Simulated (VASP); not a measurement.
# Ir in VASP: relaxation of the atoms with PBEsol

Aim: the relaxation of the atoms of Ir with PBEsol.

Program: VASP 6.6.1. These are calculated values, not measurements. Logs are shortened: lines on timing, memory, paths and dates and some standing lists are left out, and cuts for length are marked.

**1. The cell of the first run**

The cell holds a slab with vacuum, 5 atoms: a = 2.709 Å, b = 2.709 Å, c = 24.847 Å, α = 90.00°, β = 90.00°, γ = 120.00°.

**2. Relaxation of the atoms, PBEsol**

File INCAR:

```
PREC = Accurate ; ENCUT = 520
EDIFF = 1E-7 ; ISMEAR = -1
SIGMA = 0.05 ; LREAL = F
LASPH = T ; NELM = 80
ALGO = Normal ; ISIF = 2
LWAVE = F ; LCHARG = F
LDIPOL = T ; IDIPOL = 3
DIPOL = 0.5 0.5 0.500 ; GGA = PS
IBRION = 2 ; NSW = 32
EDIFFG = -0.01
```

File KPOINTS:

```
regular mesh
0
Gamma
  14 14 1
```

File POSCAR:

```
Ir
1.0
    2.7088887786      0.0000000000      0.0000000000
   -1.3544443893      2.3459664983      0.0000000000
    0.0000000000      0.0000000000     24.8472000000
Ir
5
Direct
    0.8333333333      0.1666666667      0.3239788382
    0.1666666667      0.8333333333      0.4111522966
    0.5000000000      0.5000000000      0.5000000002
    0.8333333333      0.1666666667      0.5888477025
    0.1666666667      0.8333333333      0.6760211626
```

Potentials or basis: VASP PAW PBE potentials, release 64 (Ir).

Command:

```console
> cat potpaw_PBE.64/Ir/POTCAR > POTCAR
> mpirun -np 1 vasp_std > vasp.out
```

OUTCAR:

```text
PREC = Accurate
   ENCUT = 520
   EDIFF = 1E-7
   ISMEAR = -1
   LREAL = F
   LASPH = T
   NELM = 80
   ISIF = 2
   GGA = PS
   IBRION = 2
   NSW = 32
   EDIFFG = -0.01

 ion  position               nearest neighbor table
   1  0.833  0.167  0.324-   2 2.67   2 2.67   2 2.67
   2  0.167  0.833  0.411-   1 2.67   1 2.67   1 2.67   3 2.71   3 2.71   3 2.71
   3  0.500  0.500  0.500-   4 2.71   4 2.71   4 2.71   2 2.71   2 2.71   2 2.71
   4  0.833  0.167  0.589-   5 2.67   5 2.67   5 2.67   3 2.71   3 2.71   3 2.71
   5  0.167  0.833  0.676-   4 2.67   4 2.67   4 2.67

  LATTYP: Found a hexagonal cell.
 ALAT       =     2.7088887786
 C/A-ratio  =     9.1724696105

  Lattice vectors:

 A1 = (   2.7088887786,   0.0000000000,   0.0000000000)
 A2 = (  -1.3544443893,   2.3459664983,   0.0000000000)
 A3 = (   0.0000000000,   0.0000000000,  24.8472000000)

Analysis of symmetry for initial positions (statically):
=====================================================================
 Subroutine PRICEL returns:
 Original cell was already a primitive cell.

 Routine SETGRP: Setting up the symmetry group for a
 hexagonal supercell.

 Subroutine GETGRP returns: Found 12 space group operations
 (whereof  4 operations were pure point group operations)
 out of a pool of 24 trial point group operations.

The static configuration has the point symmetry C_2h.
 The point group associated with its full space group is D_3d.

Analysis of symmetry for dynamics (positions and initial velocities):
=====================================================================
 Subroutine PRICEL returns:
 Original cell was already a primitive cell.

 Routine SETGRP: Setting up the symmetry group for a
 hexagonal supercell.

 Subroutine GETGRP returns: Found 12 space group operations
 (whereof  4 operations were pure point group operations)
 out of a pool of 24 trial point group operations.

The dynamic configuration has the point symmetry C_2h.
 The point group associated with its full space group is D_3d.

 Subroutine INISYM returns: Found 12 space group operations
 (whereof  4 operations are pure point group operations),
 and found     1 'primitive' translations

----------------------------------------------------------------------------------------

                                     Primitive cell

  volume of cell :     157.9030

  direct lattice vectors                    reciprocal lattice vectors
     2.708888779  0.000000000  0.000000000     0.369155060  0.213131773  0.000000000
    -1.354444389  2.345966498  0.000000000     0.000000000  0.426263547  0.000000000
     0.000000000  0.000000000 24.847200000     0.000000000  0.000000000  0.040245983

  length of vectors
     2.708888779  2.708888779 24.847200000     0.426263547  0.426263547  0.040245983

  position of ions in fractional coordinates (direct lattice)
     0.833333333  0.166666667  0.323978838
     0.166666667  0.833333333  0.411152297
     0.500000000  0.500000000  0.500000000
     0.833333333  0.166666667  0.588847702
     0.166666667  0.833333333  0.676021163

  ion indices of the primitive-cell ions
   primitive index   ion index
                 1           1
                 2           2
                 3           3
                 4           4
                 5           5

----------------------------------------------------------------------------------------

 KPOINTS: regular mesh

Automatic generation of k-mesh.
 Grid dimensions read from file:
 generate k-points for:   14   14    1

 Generating k-lattice:

  Cartesian coordinates                     Fractional coordinates (reciprocal lattice)
     0.026368219  0.015223698  0.000000000     0.071428571  0.000000000  0.000000000
     0.000000000  0.030447396  0.000000000     0.000000000  0.071428571  0.000000000
     0.000000000  0.000000000  0.040245983     0.000000000  0.000000000  1.000000000

  Length of vectors
     0.030447396  0.030447396  0.040245983

  Shift w.r.t. Gamma in fractional coordinates (k-lattice)
     0.000000000  0.000000000  0.000000000

 Subroutine IBZKPT returns following result:
 ===========================================

 Found     24 irreducible k-points:

 Following reciprocal coordinates:
            Coordinates               Weight
  0.000000  0.000000  0.000000      1.000000
  0.071429  0.000000  0.000000      6.000000
  0.142857  0.000000  0.000000      6.000000
  0.214286  0.000000  0.000000      6.000000
  0.285714  0.000000  0.000000      6.000000
  0.357143  0.000000  0.000000      6.000000
[... 16 lines left out ...]
  0.285714  0.285714  0.000000      6.000000
  0.357143  0.285714  0.000000      6.000000
   k-points           NKPTS =     24   k-points in BZ     NKDIM =     24   number of bands    NBANDS=     27
   number of dos      NEDOS =    301   number of ions     NIONS =      5
   total plane-waves  NPLWV =  76800
   dimension x,y,z NGX =    20 NGY =   20 NGZ =  192
   dimension x,y,z NGXF=    40 NGYF=   40 NGZF=  384
   ions per type =               5
   NGX,Y,Z   is equivalent  to a cutoff of  12.27, 12.27, 12.85 a.u.
   NGXF,Y,Z  is equivalent  to a cutoff of  24.55, 24.55, 25.69 a.u.
 SYSTEM =  unknown system
   PREC   = accura    normal or accurate (medium, high low for compatibility)
   ISTART =      0    job   : 0-new  1-cont  2-samecut
   ICHARG =      2    charge: 1-file 2-atom 10-const
   ISPIN  =      1    spin polarized calculation?
   LNONCOLLINEAR =      F non collinear calculations
   LSORBIT =      F    spin-orbit coupling
   LASPH  =      T    aspherical Exc in radial PAW
   ENCUT  =  520.0 eV  38.22 Ry    6.18 a.u.   5.04  5.04 46.20*2*pi/ulx,y,z
   NELM   =     80;   NELMIN=  2; NELMDL= -5     # of ELM steps
   EDIFF  = 0.1E-06   stopping-criterion for ELM
   LREAL  =      F    real-space projection
   EDIFFG = -.1E-01   stopping-criterion for IOM
   NSW    =     32    number of steps for IOM
   IBRION =      2    ionic relax: 0-MD 1-quasi-New 2-CG
   NFREE  =      1    steps in history (QN), initial steepest desc. (CG)
   ISIF   =      2    stress and relaxation
   ISYM   =      2    0-nonsym 1-usesym 2-fastsym
   POTIM  = 0.5000    time-step for ionic-motion
   TEBEG  =    0.0;   TEEND  =   0.0 temperature during run
   PSTRESS=    0.0 pullay stress
   NELECT =      45.0000    total number of electrons
   NUPDOWN=      -1.0000    fix difference up-down
   EMIN   =  10.00;   EMAX   =-10.00  energy-range for DOS
   EFERMI =   0.00;   METHOD = LEGACY
   ISMEAR =    -1;   SIGMA  =   0.05  broadening in eV -4-tet -1-fermi 0-gaus
   EFERMI_NEDOS =   21; number of points for ismear=-14 and -15
   IALGO  =     38    algorithm
   IMIX   =      4    mixing-type and parameters
     AMIX     =   0.40;   BMIX     =  1.00
     AMIX_MAG =   1.60;   BMIX_MAG =  1.00
  volume/ion in A,a.u.               =      31.58       213.12
  Fermi-wavevector in a.u.,A,eV,Ry     =   1.077330  2.035859 15.791472  1.160640
  Thomas-Fermi vector in A             =   2.213239
   LORBIT       =      0    0 simple, 1 ext, 2 COOP (PROOUT), +10 PAW based schemes
   GGA     = PS    functional components
   LHFCALC =     F    Hartree Fock is set to
   AEXX    =    0.0000 exact exchange contribution
   IVDW    =     0    specifies the selected vdW correction
   LEPSILON=     F    determine dielectric tensor
   LRPA    =     F    only Hartree local field effects (RPA)
 conjugate gradient relaxation of ions
 non-spin polarized calculation
  energy-cutoff  :      520.00
  volume of cell :      157.90
 maximum number of plane-waves:      4293
   NGX = 11   NGY = 11   NGZ = 93

--------------------------------------- Ionic step        1  -------------------------------------------

 number of electron      45.0000001 magnetization

 Free energy of the ion-electron system (eV)
  ---------------------------------------------------
  ext. energy  EPLUGINS =         0.00000000
  ---------------------------------------------------
  free energy    TOTEN  =       -46.98719814 eV

  energy without entropy =      -46.93851374  energy(sigma->0) =      -46.96285594

------------------------ aborting loop because EDIFF is reached ----------------------------------------

  FORCE on cell =-STRESS in cart. coord.  units (eV):
  Direction    XX          YY          ZZ          XY          YZ          ZX
  --------------------------------------------------------------------------------------
  -------------------------------------------------------------------------------------
  Total       -3.8008316     -3.8008316      0.3399776      0.0000000      0.0000000      0.0000000
  in kB      -38.5654834    -38.5654834      3.4496134      0.0000000      0.0000000      0.0000000
  external PRESSURE =     -24.5604511 kB  Pullay stress =       0.0000000 kB
[... 141 lines left out ...]
  energy  without entropy=      -46.9386146997  energy(sigma->0) =      -46.96302425

--------------------------------------- Ionic step        5  -------------------------------------------

 number of electron      45.0000001 magnetization

 dipolmoment           0.000000      0.000000      0.000000 electrons x Angstroem

 Free energy of the ion-electron system (eV)
  ---------------------------------------------------
  ext. energy  EPLUGINS =         0.00000000
  ---------------------------------------------------
  free energy    TOTEN  =       -46.98746301 eV

  energy without entropy =      -46.93865287  energy(sigma->0) =      -46.96305794

 E-fermi :   1.3933     XC(G=0):  -7.0530

 val. band max:        1.3695652885   @ k =   0.0714   0.0714   0.0000
 cond. band min:       1.3949784778   @ k =   0.5000   0.0000   0.0000
 fundamental gap:      0.0254131892
 Fermi energy:         1.3932990159

 k-point     1 :       0.0000    0.0000    0.0000
  band No.  band energies     occupation
      1      -9.4247      2.00000
      2      -8.3688      2.00000
      3      -7.1363      2.00000
      4      -6.5215      2.00000
      5      -6.4412      2.00000
      6      -2.7622      2.00000
[... 709 lines left out ...]
     26       6.5950      0.00000
     27       6.7033      0.00000

------------------------ aborting loop because EDIFF is reached ----------------------------------------

 vacuum level on the upper side and lower side of the slab       (xc-potential included)        -0.069        -0.069

  FORCE on cell =-STRESS in cart. coord.  units (eV):
  Direction    XX          YY          ZZ          XY          YZ          ZX
  --------------------------------------------------------------------------------------
  -------------------------------------------------------------------------------------
  Total       -3.9196558     -3.9196558     -0.0465468     -0.0000000      0.0000000      0.0000000
  in kB      -39.7711440    -39.7711440     -0.4722909     -0.0000000      0.0000000      0.0000000
  external PRESSURE =     -26.6715263 kB  Pullay stress =       0.0000000 kB

 VOLUME and BASIS-vectors are now :
 -----------------------------------------------------------------------------
  energy-cutoff  :      520.00
  volume of cell :      157.90
      direct lattice vectors                 reciprocal lattice vectors
     2.708888779  0.000000000  0.000000000     0.369155060  0.213131773  0.000000000
    -1.354444389  2.345966498  0.000000000     0.000000000  0.426263547  0.000000000
     0.000000000  0.000000000 24.847200000     0.000000000  0.000000000  0.040245983
[... 11 lines left out ...]
  FREE ENERGIE OF THE ION-ELECTRON SYSTEM (eV)
  ---------------------------------------------------
  free  energy   TOTEN  =       -46.9874630121 eV

  energy  without entropy=      -46.9386528662  energy(sigma->0) =      -46.96305794

 reached required accuracy - stopping structural energy minimisation

 vacuum level on the upper side and lower side of the slab         7.008         7.008
```

It took 11 min on 1 thread of Oxide Virtual Turin-like, shared host; peak memory 0.28 GiB.

Results:

```yaml
Free_energy: -46.9875 eV
Energy_gained_by_relaxing: 0.1 meV/atom
Ionic_steps: 5
```

Forces in eV/Å, atoms in the order of the input:
```
Ir   0.000  0.000  0.003
Ir   0.000  0.000 -0.003
Ir   0.000  0.000  0.000
Ir   0.000  0.000  0.003
Ir   0.000  0.000 -0.003
```

The path:
```csv
step,energy change (eV),largest force (eV/Å),pressure (GPa)
1,0.0000,0.0469,-2.46
2,-0.0001,0.0221,-2.53
3,-0.0001,0.0347,-2.56
4,-0.0002,0.0188,-2.61
5,-0.0003,0.0030,-2.67
```

Final structure:
```yaml
crystal:
  lattice:
    - [2.70889, 0.00000, 0.00000]
    - [-1.35444, 2.34597, 0.00000]
    - [0.00000, 0.00000, 24.84720]
  atoms:
    - { symbol: Ir, position: [0.83333, 0.16667, 0.32372] }
    - { symbol: Ir, position: [0.16667, 0.83333, 0.41105] }
    - { symbol: Ir, position: [0.50000, 0.50000, 0.50000] }
    - { symbol: Ir, position: [0.83333, 0.16667, 0.58895] }
    - { symbol: Ir, position: [0.16667, 0.83333, 0.67628] }
```

Levels at points of the mesh, in eV from the Fermi level:
```
           k point  band 19  band 20  band 21  band 22  band 23  band 24  band 25  band 26
(0.00, 0.00, 0.00)    -2.66    -1.16    -1.16    -1.05    -1.05    -0.49    -0.49    -0.44
(0.50, 0.00, 0.00)     0.66     0.81     0.85     1.01     1.12     1.34     1.68     1.71
```

Caveat: the highest band isn't always empty, so the run may have too few bands; the PAW data sets were made with another functional, which shifts forces and pressure a little; spin-orbit coupling is left out, which moves the levels of the heavy elements.

A closer look at the VASP input:

There is a warning in the output of the VASP run above:

```
Your highest band is occupied at some k-points! Unless you are
performing a calculation for an insulator or semiconductor, without
unoccupied bands, you have included TOO FEW BANDS!! Please increase
the parameter NBANDS in file INCAR to ensure that the highest band
is unoccupied at all k-points. It is always recommended to include
a few unoccupied bands to accelerate the convergence of
molecular-dynamics runs (even for insulators or semiconductors),
since the presence of unoccupied bands improves wavefunction
prediction and helps to suppress 'band-crossings'.
```

With 27 bands the highest one wasn't always empty. A run without an empty band can't tell whether further states should be occupied, and if they should, its results are off.

The run was repeated with this line in the INCAR, and nothing else changed:

```
NBANDS = 38
```

The warning no longer appears.

|  | first run | second run |
| --- | --- | --- |
| energy per atom, σ → 0 (eV) | -9.3926 | -9.3926 |
| pressure (GPa) | -2.67 | -2.67 |

Here the values hardly move, which could only be known by checking.

Both runs used VASP 6.6.1, the later one in a build with local bug fixes. The second took 8.8 min on one core of an Intel Xeon Platinum 8375C, on a shared host.
